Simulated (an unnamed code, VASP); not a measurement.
**SiO2 in VASP and in the unnamed code**

```
Si O
1.0
    -2.37405    2.37405    3.74400
     2.37405   -2.37405    3.74400
     2.37405    2.37405   -3.74400
Si O
2 4
Direct
  0.00000 0.00000 0.00000
  0.75000 0.25000 0.50000
  0.99838 0.62500 0.87338
  0.37500 0.24838 0.37338
  0.75162 0.12500 0.12662
  0.87500 0.00162 0.62662
```

Alike in both runs: task single point; functional PBE; k mesh 8 × 8 × 8; occupations fermi-dirac, width 3.02 eV; no spin polarisation.

```csv
,VASP,unnamed code
version,VASP 6.6.1,unnamed code
potentials or method,"VASP PAW PBE potentials, release 64 (Si, O), cutoff 520 eV","scalar-relativistic, plane waves, PAW"
valence electrons in the cell,32,32
```

VASP gave:

* gap on the k mesh at the Fermi level (eV): 6.49
* least direct gap on the mesh (eV): 6.49
* pressure (GPa): 38.9
* traceless stress, the component that is largest in VASP (GPa): 0.55
* rms of the force components (eV/Å): 1.147

Which values does the unnamed code return?

gap on the k mesh at the Fermi level (eV): 6.56; least direct gap on the mesh (eV): 6.56; pressure (GPa): 42.4; traceless stress, the component that is largest in VASP (GPa): 0.75; rms of the force components (eV/Å): 1.192.

Atom by atom the forces differ by 0.045 eV/Å (rms over components). Both programs put the cell under a high pressure, so it lies far from rest at this level.

Time and hardware:

|  | VASP | unnamed code |
| --- | --- | --- |
| wall time | not given | 37 s |
| run on | 1 core | 1 thread |
| processor | Intel Xeon 8259CL | Arm Neoverse V2 |
| launch command | `mpirun -np 1 vasp_std > vasp.out` | `dft run input.yaml --threads 1 --pin off --max-ram 2560MiB --backend cpu --events-out ev --progress --plain --runs-dir out` |

Each time is that of a single run on a host shared with other jobs, which can slow it. A run may also have computed things that aren't shown. The unnamed code was a development build.

A closer look at the VASP input:

There is a warning in the output of the VASP run above:

```
Your highest band is occupied at some k-points! Unless you are
performing a calculation for an insulator or semiconductor, without
unoccupied bands, you have included TOO FEW BANDS!! Please increase
the parameter NBANDS in file INCAR to ensure that the highest band
is unoccupied at all k-points. It is always recommended to include
a few unoccupied bands to accelerate the convergence of
molecular-dynamics runs (even for insulators or semiconductors),
since the presence of unoccupied bands improves wavefunction
prediction and helps to suppress 'band-crossings'.
```

With 25 bands the highest one wasn't always empty. A run without an empty band can't tell whether further states should be occupied, and if they should, its results are off.

The run was repeated with this line in the INCAR, and nothing else changed:

```
NBANDS = 35
```

The warning no longer appears.

|  | first run | second run |
| --- | --- | --- |
| energy per atom, σ → 0 (eV) | -6.9653 | -6.7483 |
| pressure (GPa) | 38.90 | 42.10 |
| gap on the k mesh (eV) | 6.49 | 6.55 |
| largest force on an atom (eV/Å) | 2.432 | 2.551 |

With the change the energy per atom rises by 0.2170 eV and the pressure rises by 3.20 GPa. As far as this setting goes, the second run's values are the better ones. The other settings and the input cell are as before, and weren't tested.

Both runs used VASP 6.6.1, the later one in a build with local bug fixes that don't change this comparison.
